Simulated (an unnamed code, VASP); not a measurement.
# GeS: VASP beside the unnamed code, part 2 of 2

Aim: how closely do two programs agree when they are given the same cell, functional and k mesh? Of the first pair: The structure shown is the start of the unnamed-code relaxation below; VASP solves that cell, so the two are compared at the walk's first step.

VASP 6.6.1 and the unnamed code.

So far: The structure; the unnamed code: relaxation, PBE; VASP: single point, PBE, start cell, pair 1.

### 3. VASP: single point, PBE, start cell, pair 1 (continued)

Level of this step: PBE; plane waves and PAW (Ge_d, S) (VASP).

Numbers of over 12 decimals in the logs are rounded to 6 here.

Parts of OUTCAR (step 3):

```text
ion  position               nearest neighbor table
   1  0.000  0.000  0.366-   4 2.44   4 2.44   3 2.45
   2  0.500  0.500  0.274-   3 2.44   3 2.44   4 2.45
   3  0.130  0.000  0.285-   2 2.44   2 2.44   1 2.45
   4  0.630  0.500  0.356-   1 2.44   1 2.44   2 2.45

  LATTYP: Found a simple orthorhombic cell.
 ALAT       =     3.6460000000
 B/A-ratio  =     1.1791003840
 C/A-ratio  =     7.9983760285

 Subroutine GETGRP returns: Found  4 space group operations
 (whereof  2 operations were pure point group operations)

The static configuration has the point symmetry C_1h.
 The point group associated with its full space group is C_2v.

 Found     16 irreducible k-points:

   k-points           NKPTS =     16   k-points in BZ     NKDIM =     16   number of bands    NBANDS=     26

   dimension x,y,z NGX =    28 NGY =   24 NGZ =  196
   dimension x,y,z NGXF=    56 NGYF=   48 NGZF=  392

   ENCUT  =  410.0 eV  30.13 Ry    5.49 a.u.   7.10  6.02 48.15*2*pi/ulx,y,z

   NELECT =      40.0000    total number of electrons

 k-points in reciprocal lattice and weights: Automatic mesh
   0.00000000  0.00000000  0.00000000       0.024
   0.16666667  0.00000000  0.00000000       0.048
   0.33333333  0.00000000  0.00000000       0.048
   0.50000000  0.00000000  0.00000000       0.024
   0.00000000  0.14285714  0.00000000       0.048
   0.16666667  0.14285714  0.00000000       0.095
   0.33333333  0.14285714  0.00000000       0.095
   0.50000000  0.14285714  0.00000000       0.048
   0.00000000  0.28571429  0.00000000       0.048
[...]
0.33333333  0.42857143  0.00000000       0.095
   0.50000000  0.42857143  0.00000000       0.048

 dipolmoment           0.000000      0.000000      0.000012 electrons x Angstroem

 average (electrostatic) potential at core
       1 -81.9872       2 -81.9873       3 -94.4232       4 -94.4232

 E-fermi :  -2.3640

 k-point     1 :       0.0000    0.0000    0.0000
  band No.  band energies     occupation
    ...
     16      -6.6436      2.00000
     17      -6.2044      2.00000
     18      -4.8281      2.00000
     19      -4.7639      2.00000
     20      -3.0960      2.00000
     21      -1.6465      0.00000
     22      -0.3123      0.00000
     23       0.3891      0.00000
     24       1.0817      0.00000
     25       1.4890      0.00000
    ...

 k-point     2 :       0.1667    0.0000    0.0000
  band No.  band energies     occupation
    ...
     16      -6.1496      2.00000
     17      -6.0715      2.00000
     18      -4.8339      2.00000
     19      -4.1230      2.00000
     20      -3.5206      2.00000
     21      -1.3038      0.00000
     22      -0.1512      0.00000
     23      -0.1300      0.00000
     24       1.0562      0.00000
     25       1.2757      0.00000
    ...

 k-point     3 :       0.3333    0.0000    0.0000
  band No.  band energies     occupation
    ...
     16      -5.7129      2.00000
     17      -5.3488      2.00000
     18      -4.9384      2.00000
     19      -4.1256      2.00000
     20      -3.1936      2.00000
     21      -1.0522      0.00000
     22      -0.6286      0.00000
     23      -0.0169      0.00000
     24       0.5173      0.00000
     25       1.4106      0.00000
    ...

  Total        1.2551728      0.9097500     -0.5584815      0.0000000      0.0000000      0.0000000
  in kB        4.3995831      3.1888204     -1.9575678      0.0000000      0.0000000      0.0000000
  external PRESSURE =       1.8769452 kB  Pullay stress =       0.0000000 kB

  energy-cutoff  :      410.00
  volume of cell :      457.09
      direct lattice vectors                 reciprocal lattice vectors
     4.299000000  0.000000000  0.000000000     0.232612235  0.000000000  0.000000000
     0.000000000  3.646000000  0.000000000     0.000000000  0.274273176  0.000000000
     0.000000000  0.000000000 29.162079000     0.000000000  0.000000000  0.034291108

 POSITION                                       TOTAL-FORCE (eV/Angst)
 -----------------------------------------------------------------------------------
      0.00000      0.00000     10.68104         0.182680      0.000000     -0.119592
      2.14950      1.82300      8.00000         0.182680      0.000000      0.119592
      0.55887      0.00000      8.29766        -0.182680      0.000000      0.051291
      2.70837      1.82300     10.38338        -0.182680      0.000000     -0.051291
 -----------------------------------------------------------------------------------
    total drift:                               -0.000784      0.000000      0.001344

  FREE ENERGIE OF THE ION-ELECTRON SYSTEM (eV)
  ---------------------------------------------------
  free  energy   TOTEN  =       -18.1582368824 eV

  energy  without entropy=      -18.1582368352  energy(sigma->0) =      -18.15823686

 vacuum level on the upper side and lower side of the slab         1.738         1.738

 total charge
# of ion       s       p       d       tot
------------------------------------------
    1        1.314   0.809  10.033  12.156
    2        1.314   0.809  10.033  12.156
    3        1.351   2.348   0.000   3.700
    4        1.351   2.348   0.000   3.700
--------------------------------------------------
tot          5.330   6.314  20.067  31.711

[... 3 further parts left out ...]
```

The gap is read on the k-mesh alone, so it is an upper bound where the band edges lie off the mesh.

### 4. Differences

Known differences besides the potentials themselves: the unnamed code cuts the interaction across the vacuum, VASP repeats the sheet with a dipole correction (LDIPOL); the cutoff is 420 eV in the unnamed code and 410 eV in VASP. Total energies have different zeros and are not compared.

Forces (eV/Å; atoms numbered as in POSCAR):

```tsv
atom	unnamed code x, y, z	VASP x, y, z
Ge1	0.177, 0.000, -0.119	0.183, 0.000, -0.120
Ge2	0.177, 0.000, 0.119	0.183, 0.000, 0.120
S3	-0.177, 0.000, 0.053	-0.183, 0.000, 0.051
S4	-0.177, 0.000, -0.053	-0.183, 0.000, -0.051
```

The forces differ by 3.1 meV/Å r.m.s., which is 2.6 % of the r.m.s. force of 0.118 eV/Å (both taken over all components). Where the cell holds vacuum, a pressure given here is an average over it and none of the material.

### 5. The unnamed code: relaxation, PBE

This run makes the geometry at which the two programs are then compared.

The structure compared here is the end of the unnamed-code relaxation.

This is the run of step 2 again, met here at its other cell.

### 6. VASP: single point, PBE, relaxed cell, pair 2

The same cell, functional, mesh and smearing now go to VASP, with its own data sets.

Input file INCAR:

```
SYSTEM = GeS
PREC = Accurate
ENCUT = 410
EDIFF = 1E-06
NELM = 120
ISMEAR = -1
SIGMA = 0.05
LREAL = .FALSE.
ALGO = Normal
GGA = PE
NBANDS = 26
LORBIT = 11
LWAVE = .FALSE.
LCHARG = .FALSE.
ISIF = 2
LDIPOL = .TRUE.
IDIPOL = 3
DIPOL = 0.5 0.5 0.32
LVHAR = .TRUE.
LASPH = .TRUE.
GGA_COMPAT = .FALSE.
EFERMI = MIDGAP
NELMDL = -8
KPAR = 2
```

Input file POSCAR:

```
GeS
1.0
    4.5172397480      0.0000000000      0.0000000000
    0.0000000000      3.6422292400      0.0000000000
    0.0000000000      0.0000000000     29.1620793804
Ge S
2 2
Direct
    0.9965595428      0.0000000000      0.3643344483
    0.4965595428      0.5000000000      0.2762590963
    0.1334404572      0.0000000000      0.2839648033
    0.6334404572      0.5000000000      0.3566287413
```

Input file KPOINTS:

```
Automatic mesh
0
Gamma
6 7 1
0 0 0
```

The projector-augmented-wave data sets are Ge_d and S (PBE family, release 64).

Run with:

```
$ mpirun -np 2 vasp_std
```

What it wrote:

```text
[... set-up lines as in an earlier step ...]
 entering main loop
       N       E                     dE             d eps       ncg     rms          rms(c)
DAV:   1     0.271505424942E+03    0.27151E+03   -0.16473E+04   960   0.129E+03
DAV:   2     0.243024054791E+02   -0.24720E+03   -0.24228E+03  1134   0.267E+02
DAV:   3    -0.170978381239E+02   -0.41400E+02   -0.41258E+02  1238   0.126E+02
DAV:   4    -0.186492056166E+02   -0.15514E+01   -0.15458E+01  1020   0.302E+01
[...]
DAV:  24    -0.181931950018E+02   -0.72313E-05   -0.26575E-07   712   0.151E-03    0.574E-04
DAV:  25    -0.181931967384E+02   -0.17366E-05   -0.27043E-08   748   0.814E-04    0.334E-04
DAV:  26    -0.181931977368E+02   -0.99835E-06   -0.14386E-08   686   0.665E-04
   1 F= -.18193198E+02 E0= -.18193198E+02  d E =-.250581E-08
```

OUTCAR, selected parts (step 6):

```text
  Total       -0.0743699     -0.1232338     -0.1275182      0.0000000      0.0000000      0.0000000
  in kB       -0.2483413     -0.4115112     -0.4258179      0.0000000      0.0000000      0.0000000
  external PRESSURE =      -0.3618901 kB  Pullay stress =       0.0000000 kB

 POSITION                                       TOTAL-FORCE (eV/Angst)
 -----------------------------------------------------------------------------------
      4.50170      0.00000     10.62475         0.010867      0.000000      0.000762
      2.24308      1.82111      8.05629         0.010867      0.000000     -0.000762
      0.60278      0.00000      8.28100        -0.010867      0.000000      0.000469
      2.86140      1.82111     10.40004        -0.010867      0.000000     -0.000469
 -----------------------------------------------------------------------------------
    total drift:                                0.004959      0.000000      0.000054

  FREE ENERGIE OF THE ION-ELECTRON SYSTEM (eV)
  ---------------------------------------------------
  free  energy   TOTEN  =       -18.1931977368 eV

  energy  without entropy=      -18.1931977343  energy(sigma->0) =      -18.19319774

[... 1 part as in an earlier step ...]

[... 2 further parts left out ...]
[key lines of the parts left out:]
E-fermi :  -2.5425
```

### 7. Side by side

The two programs side by side:

```tsv
quantity	unnamed code	VASP	difference
gap on the k mesh (eV)	1.804	1.810	-0.006
```

The largest component of a force difference here is 8 meV/Å. A gap on the mesh is an upper bound, since the band edges may lie between its points. Where the cell holds vacuum, a pressure given here is an average over it and none of the material.

### 8. Results

* r.m.s. force difference (single point, PBE, start cell, pair 1): 3.1 meV/Å
* difference in gap on the k mesh (single point, PBE, relaxed cell, pair 2): -0.0058 eV

The r.m.s. force difference is 3.1 meV/Å (single point, PBE, start cell, pair 1), within the 12 meV/Å picked in this series as the mark of a large difference. 1 further pair of this series is not shown here. How closely two codes agree says nothing of how well the functional describes the real material.

[Lines on the potential files, build, host, timing and source positions are cut from VASP's logs without a mark.]

[Logs are printed without paths, hosts, clocks, repeated set-up lines and the standing remarks that a program may print on its own settings, such as how far it seeks lower states.]

[Hosts, paths, dates, database ids (printed as entryN), source tags and the programs' standing remarks are cut or masked in the printed files.]

[VASP runs that did not converge can be left out without a line of their own.]
